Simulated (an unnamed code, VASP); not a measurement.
# ZrS2 in two plane-wave programs

One calculation is typed for both programs; each brings its own data sets and cutoff. How far apart do they land?

Calculated with the unnamed code; plane waves, with VASP 6.6.1 beside it; G0W0 gap at PBE.

## 1. The starting structure

It takes space group P-3m1 (No. 164, trigonal). The conventional cell has a = 3.593 Å, b = 3.593 Å, c = 5.791 Å, α = 90.00°, β = 90.00°, γ = 120.00°. Zr has 6 S at 2.53 Å nearest. S has 3 Zr at 2.53 Å nearest. Farther neighbours and most contacts between anions are not listed.

## 2. VASP: G0W0 gap, PBE

Quasiparticle shifts depend on high empty states and on the cores, so they are the hardest test of two PAW sets.

Lines of VASP's logs that name or quote its potential files are left out.

File INCAR:

```
SYSTEM = ZrS2
PREC = Accurate
ENCUT = 370
ISMEAR = 0
SIGMA = 0.01
LREAL = .FALSE.
GGA = PE
NBANDS = 280
LASPH = .TRUE.
ALGO = EVGW0
NELMGW = 1
ENCUTGW = 150
NOMEGA = 48
PRECFOCK = Fast
NBANDSGW = 24
LWAVE = .FALSE.
LCHARG = .FALSE.
```

File POSCAR:

```
ZrS2
1.0
    3.5933298766      0.0000000000      0.0000000000
   -1.7966649383      3.1119149572      0.0000000000
    0.0000000000      0.0000000000      5.7909050506
Zr S
1 2
Direct
    0.0000000000      0.0000000000      0.0000000000
    0.6666666667      0.3333333333      0.7494213467
    0.3333333333      0.6666666667      0.2505786533
```

File KPOINTS:

```
Automatic mesh
0
Gamma
6 6 4
0 0 0
```

PAW data sets: Zr_sv_GW and S_GW (PBE family, release 64).

Command:

```sh
> mpirun -np 8 vasp_std
```

Numbers of over 12 decimals in the logs are rounded to 6 here.

The log of the run:

```text
[banner, memory and clock lines left out]
running    8 mpi-ranks, on    1 nodes
 distrk:  each k-point on    8 cores,    1 groups
 distr:  one band on    1 cores,    8 groups

 POSCAR found type information on POSCAR ZrS
 POSCAR found :  2 types and       3 ions
|                                                                             |
|           W    W    AA    RRRRR   N    N  II  N    N   GGGG   !!!           |
|           W    W   A  A   R    R  NN   N  II  NN   N  G    G  !!!           |
|           W    W  A    A  R    R  N N  N  II  N N  N  G       !!!           |
|           W WW W  AAAAAA  RRRRR   N  N N  II  N  N N  G  GGG   !            |
|           WW  WW  A    A  R   R   N   NN  II  N   NN  G    G                |
|           W    W  A    A  R    R  N    N  II  N    N   GGGG   !!!           |
|                                                                             |
|     For optimal performance we recommend to set                             |
|       NCORE = 2 up to number-of-cores-per-socket                            |
|     NCORE specifies how many cores store one orbital (NPAR=cpu/NCORE).      |
|     This setting can greatly improve the performance of VASP for DFT.       |
|     The default, NCORE=1 might be grossly inefficient on modern             |
|     multi-core architectures or massively parallel machines. Do your [...]  |
|     Unfortunately you need to use the default for GW and RPA                |
|     calculations (for HF NCORE is supported but not extensively tested      |
|     yet).                                                                   |
|                                                                             |

|                                                                             |
|           W    W    AA    RRRRR   N    N  II  N    N   GGGG   !!!           |
|           W    W   A  A   R    R  NN   N  II  NN   N  G    G  !!!           |
|           W    W  A    A  R    R  N N  N  II  N N  N  G       !!!           |
|           W WW W  AAAAAA  RRRRR   N  N N  II  N  N N  G  GGG   !            |
|           WW  WW  A    A  R   R   N   NN  II  N   NN  G    G                |
|           W    W  A    A  R    R  N    N  II  N    N   GGGG   !!!           |
|                                                                             |
|     The default for ENCUTGWSOFT is different in this version of VASP.       |
|     please manually set ENCUTGWSOFT =150 in the INCAR file.                 |
|                                                                             |

 LDA part: xc-table for (Slater+PW92), standard interpolation
 found WAVECAR, reading the header
 POSCAR, INCAR and KPOINTS ok, starting setup
 FFT: planning ... GRIDC
 FFT: planning ... GRID_SOFT
 FFT: planning ... GRID
 reading WAVECAR
 the WAVECAR file was read successfully
 initial charge from wavefunction

 The Fermi energy was updated, please check that it is located mid-gap
 values below the HOMO (VB) or above the LUMO (CB) will cause erroneous energies
 E-fermi :   5.5742

 calculate exact exchange contribution
 the WAVEDER file was read successfully
|                                                                             |
|           W    W    AA    RRRRR   N    N  II  N    N   GGGG   !!!           |
|           W    W   A  A   R    R  NN   N  II  NN   N  G    G  !!!           |
|           W    W  A    A  R    R  N N  N  II  N N  N  G       !!!           |
|           W WW W  AAAAAA  RRRRR   N  N N  II  N  N N  G  GGG   !            |
|           WW  WW  A    A  R   R   N   NN  II  N   NN  G    G                |
|           W    W  A    A  R    R  N    N  II  N    N   GGGG   !!!           |
|                                                                             |
|     Automatic setting of frequency mesh for GW failed. Frequency mesh       |
|     properly not suitable for determining QP energies. Consider             |
|     increasing number of kpoints.                                           |
|                                                                             |

energies w=
    0.000    0.000    0.736    0.000    1.468    0.000    2.195    0.000
    2.913    0.000    3.621    0.000    4.317    0.000    5.000    0.000
    5.671    0.000    6.329    0.000    6.975    0.000    7.610    0.000
    8.237    0.000    8.856    0.000    9.471    0.000   10.082    0.000
   10.692    0.000   11.304    0.000   11.921    0.000   12.545    0.000
   13.180    0.000   13.830    0.000   14.498    0.000   15.189    0.000
   15.907    0.000   16.660    0.000   17.453    0.000   18.295    0.000
   19.194    0.000   20.162    0.000   21.213    0.000   22.366    0.000
   23.639    0.000   25.060    0.000   26.665    0.000   28.498    0.000
   30.621    0.000   33.116    0.000   36.100    0.000   39.738    0.000
   44.283    0.000   50.123    0.000   57.908    0.000   68.790    0.000
   85.049    0.000  111.893    0.000  164.421    0.000  312.286    0.000
 responsefunction array rank=     288
 LDA part: xc-table for (Slater+PW92), standard interpolation

 allocating   6 responsefunctions rank=   288
 shmem allocating  48 responsefunctions rank=   288
 response function shared by NCSHMEM nodes    1
 Doing            6  frequencies on each core in blocks of           48
NQ=   1    0.0000    0.0000    0.0000,
|.........|.........|.........|.........|.........|.........|.........|.........
 performed       1248000 updates of chi_q(r,r)
 total number of BLAS operations        822.88 Gflops
NQ=   2    0.1667    0.0000    0.0000,
|.........|.........|.........|.........|.........|.........|.........|.........
 performed       3706000 updates of chi_q(r,r)
 total number of BLAS operations       2256.60 Gflops
NQ=   3    0.3333    0.0000    0.0000,
|.........|.........|.........|.........|.........|.........|.........|.........
 performed       6164000 updates of chi_q(r,r)
 total number of BLAS operations       3690.32 Gflops
NQ=   4    0.5000    0.0000    0.0000,
|.........|.........|.........|.........|.........|.........|.........|.........
 performed       7910000 updates of chi_q(r,r)
 total number of BLAS operations       4708.61 Gflops
NQ=   5    0.1667    0.1667    0.0000,
|.........|.........|.........|.........|.........|.........|.........|.........
 performed      10368000 updates of chi_q(r,r)
 total number of BLAS operations       6110.65 Gflops
NQ=   6    0.3333    0.1667    0.0000,
|.........|.........|.........|.........|.........|.........|.........|.........
 performed      13229000 updates of chi_q(r,r)
 total number of BLAS operations       7791.90 Gflops
NQ=   7    0.3333    0.3333    0.0000,
|.........|.........|.........|.........|.........|.........|.........|.........
 performed      14746000 updates of chi_q(r,r)
 total number of BLAS operations       8757.37 Gflops
NQ=   8    0.0000    0.0000    0.2500,
|.........|.........|.........|.........|.........|.........|.........|.........
 performed      16263000 updates of chi_q(r,r)
 total number of BLAS operations       9722.83 Gflops
NQ=   9    0.1667    0.0000    0.2500,
|.........|.........|.........|.........|.........|.........|.........|.........
 performed      18721000 updates of chi_q(r,r)
 total number of BLAS operations      11220.98 Gflops
NQ=  10    0.0000    0.1667    0.2500,
|.........|.........|.........|.........|.........|.........|.........|.........
 performed      21152000 updates of chi_q(r,r)
 total number of BLAS operations      12702.75 Gflops
NQ=  11    0.3333    0.0000    0.2500,
|.........|.........|.........|.........|.........|.........|.........|.........
 performed      23610000 updates of chi_q(r,r)
 total number of BLAS operations      14136.47 Gflops
NQ=  12    0.0000    0.3333    0.2500,
|.........|.........|.........|.........|.........|.........|.........|.........
 performed      26041000 updates of chi_q(r,r)
 total number of BLAS operations      15554.51 Gflops
NQ=  13    0.5000    0.0000    0.2500,
|.........|.........|.........|.........|.........|.........|.........|.........
 performed      28499000 updates of chi_q(r,r)
 total number of BLAS operations      16863.62 Gflops
NQ=  14    0.1667    0.1667    0.2500,
|.........|.........|.........|.........|.........|.........|.........|.........
 performed      31360000 updates of chi_q(r,r)
 total number of BLAS operations      18620.14 Gflops
NQ=  15    0.3333    0.1667    0.2500,
|.........|.........|.........|.........|.........|.........|.........|.........
 performed      34221000 updates of chi_q(r,r)
 total number of BLAS operations      20239.93 Gflops
NQ=  16   -0.1667    0.5000    0.2500,
|.........|.........|.........|.........|.........|.........|.........|.........
 performed      37082000 updates of chi_q(r,r)
 total number of BLAS operations      21859.71 Gflops
NQ=  17    0.3333    0.3333    0.2500,
|.........|.........|.........|.........|.........|.........|.........|.........
 performed      38760000 updates of chi_q(r,r)
 total number of BLAS operations      22838.82 Gflops
NQ=  18    0.0000    0.0000    0.5000,
|.........|.........|.........|.........|.........|.........|.........|.........
 performed      40008000 updates of chi_q(r,r)
 total number of BLAS operations      23599.83 Gflops
NQ=  19    0.1667    0.0000    0.5000,
|.........|.........|.........|.........|.........|.........|.........|.........
 performed      42466000 updates of chi_q(r,r)
 total number of BLAS operations      25097.98 Gflops
NQ=  20    0.3333    0.0000    0.5000,
|.........|.........|.........|.........|.........|.........|.........|.........
 performed      44924000 updates of chi_q(r,r)
 total number of BLAS operations      26574.49 Gflops
NQ=  21    0.5000    0.0000    0.5000,
|.........|.........|.........|.........|.........|.........|.........|.........
 performed      46670000 updates of chi_q(r,r)
 total number of BLAS operations      27577.76 Gflops
NQ=  22    0.1667    0.1667    0.5000,
|.........|.........|.........|.........|.........|.........|.........|.........
 performed      49128000 updates of chi_q(r,r)
 total number of BLAS operations      29054.27 Gflops
NQ=  23    0.3333    0.1667    0.5000,
|.........|.........|.........|.........|.........|.........|.........|.........
 performed      51989000 updates of chi_q(r,r)
 total number of BLAS operations      30698.51 Gflops
NQ=  24    0.3333    0.3333    0.5000,
|.........|.........|.........|.........|.........|.........|.........|.........
 performed      53506000 updates of chi_q(r,r)
 total number of BLAS operations      31506.63 Gflops
 resolving degeneracies of screened two electron integrals

 calculate QP shifts <psi_nk| G(iteration)W_0 |psi_nk>: iteration 1
 entering main loop
```

Hardware: 8 MPI ranks of AMD EPYC 7R43 (Zen 3), shared host.

OUTCAR, selected parts (step 2):

```text
ion  position               nearest neighbor table
   1  0.000  0.000  0.000-   2 2.53   3 2.53   3 2.53   2 2.53   2 2.53   3 2.53
   2  0.667  0.333  0.749-   1 2.53   1 2.53   1 2.53
   3  0.333  0.667  0.251-   1 2.53   1 2.53   1 2.53

  LATTYP: Found a hexagonal cell.
 ALAT       =     3.5933298766
 C/A-ratio  =     1.6115706739

 Subroutine GETGRP returns: Found 12 space group operations
 (whereof 12 operations were pure point group operations)

The static configuration has the point symmetry D_3d.

 Found     24 irreducible k-points:

   k-points           NKPTS =     24   k-points in BZ     NKDIM =    144   number of bands    NBANDS=    280

   dimension x,y,z NGX =    24 NGY =   24 NGZ =   36
   dimension x,y,z NGXF=    48 NGYF=   48 NGZF=   72

   ENCUT  =  370.0 eV  27.19 Ry    5.21 a.u.   5.64  5.64  9.08*2*pi/ulx,y,z

   NELECT =      24.0000    total number of electrons

  energy-cutoff  :      370.00
  volume of cell :       64.75
      direct lattice vectors                 reciprocal lattice vectors
     3.593329877  0.000000000  0.000000000     0.278293403  0.160672771  0.000000000
    -1.796664938  3.111914957  0.000000000     0.000000000  0.321345542  0.000000000
     0.000000000  0.000000000  5.790905051     0.000000000  0.000000000  0.172684579

 k-points in reciprocal lattice and weights: Automatic mesh
   0.00000000  0.00000000  0.00000000       0.007
   0.16666667  0.00000000  0.00000000       0.042
   0.33333333  0.00000000  0.00000000       0.042
   0.50000000  0.00000000  0.00000000       0.021
   0.16666667  0.16666667  0.00000000       0.042
   0.33333333  0.16666667  0.00000000       0.083
   0.33333333  0.33333333  0.00000000       0.014
   0.00000000  0.00000000  0.25000000       0.014
   0.16666667  0.00000000  0.25000000       0.042
[...]
0.33333333  0.16666667  0.50000000       0.083
   0.33333333  0.33333333  0.50000000       0.014

 E-fermi :   5.5742

 QP shifts <psi_nk| G(iteration)W_0 |psi_nk>: iteration 1
 for sc-GW calculations column KS-energies equals QP-energies in previous step
 and V_xc(KS)=  KS-energies - (<T + V_ion + V_H > + <T+V_H+V_ion>^1  + <V_x>^1)
 k-point   1 :       0.0000    0.0000    0.0000
  band No.  KS-energies  QP-energies   sigma(KS)   V_xc(KS)     V^pw_x(r,r')   Z            occupation Imag(sigma)
    ...
      9       2.2991       1.7202     -14.4848     -13.6945     -16.7549       0.7325       2.0000       0.3646
     10       5.1117       4.5179     -14.5826     -13.7921     -15.9440       0.7511       2.0000       0.1968
     11       5.1117       4.5179     -14.5826     -13.7921     -15.9440       0.7511       2.0000       0.1968
     12       5.2022       4.6047     -14.3713     -13.5712     -15.7647       0.7468       2.0000       0.2046
     13       6.7551       7.3167     -13.2422     -13.9862      -8.4693       0.7549       0.0000      -0.2681
     14       6.7551       7.3167     -13.2422     -13.9862      -8.4693       0.7549       0.0000      -0.2681
     15       7.4521       7.9731     -12.8410     -13.5400      -7.9196       0.7453       0.0000      -0.3174
     16      10.1372      10.7436     -13.6094     -14.4150      -9.0078       0.7527       0.0000      -0.3120
    ...

 k-point   2 :       0.1667    0.0000    0.0000
  band No.  KS-energies  QP-energies   sigma(KS)   V_xc(KS)     V^pw_x(r,r')   Z            occupation Imag(sigma)
    ...
      9       2.4641       1.8808     -14.5455     -13.7494     -16.7949       0.7327       2.0000       0.3544
     10       3.5669       2.9445     -13.9274     -13.0905     -15.6462       0.7438       2.0000       0.2688
     11       4.4627       3.8993     -14.2992     -13.5466     -15.6194       0.7486       2.0000       0.2098
     12       5.0899       4.5019     -14.3539     -13.5637     -15.8171       0.7441       2.0000       0.2105
     13       6.7523       7.2349     -12.9069     -13.5456      -8.3961       0.7555       0.0000      -0.2576
     14       7.5125       8.0457     -13.5107     -14.2239      -8.6152       0.7477       0.0000      -0.3072
     15       7.8053       8.3240     -13.0488     -13.7436      -8.0731       0.7466       0.0000      -0.3304
     16       9.8707      10.4246     -12.9681     -13.6939      -8.3453       0.7632       0.0000      -0.2914
    ...

 k-point   3 :       0.3333    0.0000    0.0000
  band No.  KS-energies  QP-energies   sigma(KS)   V_xc(KS)     V^pw_x(r,r')   Z            occupation Imag(sigma)
    ...
      9       2.2739       1.5439     -13.7784     -12.7853     -16.3403       0.7350       2.0000       0.3989
     10       2.6349       2.0535     -14.5832     -13.7894     -16.8241       0.7325       2.0000       0.3474
     11       3.9544       3.3065     -14.1737     -13.3025     -15.9133       0.7438       2.0000       0.2501
     12       4.0216       3.3994     -13.8005     -12.9599     -15.5559       0.7402       2.0000       0.2632
     13       6.3616       6.7679     -12.5944     -13.1316      -8.4265       0.7564       0.0000      -0.2301
     14       8.2825       8.9086     -13.8388     -14.6847      -8.3239       0.7402       0.0000      -0.3777
     15       8.6123       9.2014     -13.5792     -14.3747      -8.0781       0.7405       0.0000      -0.4039
     16      10.7160      11.4023     -14.3098     -15.2273      -9.2871       0.7481       0.0000      -0.3830
    ...

 k-point   4 :       0.5000    0.0000    0.0000
  band No.  KS-energies  QP-energies   sigma(KS)   V_xc(KS)     V^pw_x(r,r')   Z            occupation Imag(sigma)
    ...
      9       2.4958       1.8898     -13.5401     -12.7154     -15.6760       0.7348       2.0000       0.3703
     10       2.5978       2.0174     -14.5332     -13.7397     -16.7947       0.7315       2.0000       0.3521
     11       3.1772       2.4461     -13.5117     -12.5181     -15.7769       0.7358       2.0000       0.3392
     12       3.9179       3.2278     -14.1631     -13.2326     -16.0759       0.7418       2.0000       0.2605
     13       6.1890       6.5686     -12.5657     -13.0667      -8.5456       0.7579       0.0000      -0.2175
     14       8.6508       9.3511     -14.3680     -15.3215      -8.4752       0.7346       0.0000      -0.4165
     15       9.0249       9.7034     -14.2555     -15.1790      -8.2910       0.7347       0.0000      -0.4537
     16      11.1291      11.8538     -14.6279     -15.6006      -9.3055       0.7450       0.0000      -0.4517
    ...

[... 4 further parts left out ...]
```

## Rerun on a finer frequency grid

The log of VASP's run of step 2 holds a warning that should have been acted on:

```text
 -----------------------------------------------------------------------------
|                                                                             |
|           W    W    AA    RRRRR   N    N  II  N    N   GGGG   !!!           |
|           W    W   A  A   R    R  NN   N  II  NN   N  G    G  !!!           |
|           W    W  A    A  R    R  N N  N  II  N N  N  G       !!!           |
|           W WW W  AAAAAA  RRRRR   N  N N  II  N  N N  G  GGG   !            |
|           WW  WW  A    A  R   R   N   NN  II  N   NN  G    G                |
|           W    W  A    A  R    R  N    N  II  N    N   GGGG   !!!           |
|                                                                             |
|     Automatic setting of frequency mesh for GW failed. Frequency mesh       |
|     properly not suitable for determining QP energies. Consider             |
|     increasing number of kpoints.                                           |
|                                                                             |
 -----------------------------------------------------------------------------
```

The input set NOMEGA = 48 and nothing else about the grid, which reaches 312 eV with a spacing of 0.61 eV near 10 eV. Its first step, 0.74 eV, is too large beside a starting gap of 0.74 eV. The warning suggests more k points, but the grid itself can be refined on the same mesh. Unless CSHIFT is set, fewer frequencies also mean a wider broadening of the response, and a wide broadening shifts the quasiparticle levels.

The cure is more frequencies, with the end of the grid's dense part (OMEGAMAX) set by hand. CSHIFT is fixed as well, or the broadening would change with every grid. After a fresh ground state and empty bands, the GW step runs with these changes:

```diff
-NOMEGA = 48
+NOMEGA = 384
+MAXMEM = 1400
+OMEGAMAX = 30
+CSHIFT = 0.2
```

MAXMEM only caps each rank's memory. One finer run alone wouldn't show convergence, so it is part of a series:

| run | NOMEGA | OMEGAMAX (eV) | CSHIFT (eV) | spacing near 10 eV (eV) | grid warning | gap (eV) |
| --- | --- | --- | --- | --- | --- | --- |
| first run | 48 | default | default | 0.61 | yes | 1.742 |
| the same again | 48 | default | default | 0.61 | yes | 1.742 |
| test | 192 | 30 | 0.4 | 0.30 | no | 1.609 |
| test | 192 | 30 | 0.2 | 0.30 | no | 1.583 |
| rerun | 384 | 30 | 0.2 | 0.15 | no | 1.585 |

Doubling the grid from 192 to 384 points moves the gap by 2 meV, and the warning is gone. Halving the broadening from 0.4 to 0.2 eV moves it by 26 meV. So the frequency integration is now good to about 0.02 eV. The first run was on 8 MPI ranks of AMD EPYC 7R43 (Zen 3), shared host. The new runs used another build of VASP 6.6.1, on 14 MPI ranks of AMD EPYC (Zen 4) in a virtual machine, shared host.

The quasiparticle gap on this mesh is 1.59 eV, not 1.74 eV: the first grid put it 0.16 eV (10 %) too high. The smallest direct gap goes from 2.60 to 2.43 eV. Any other number that rests on VASP's first quasiparticle levels is still that of the coarse grid. Convergence in the bands, the response cutoff and the k mesh is a separate matter, which this test doesn't settle.

(Part 1 of 2 ends here.)

[Lines on the potential files, build, host, timing and source positions are cut from VASP's logs without a mark.]

[Logs are printed without paths, hosts, clocks, repeated set-up lines and the standing remarks that a program may print on its own settings, such as how far it seeks lower states.]

[Hosts, paths, dates, database ids (printed as entryN), source tags and the programs' standing remarks are cut or masked in the printed files.]
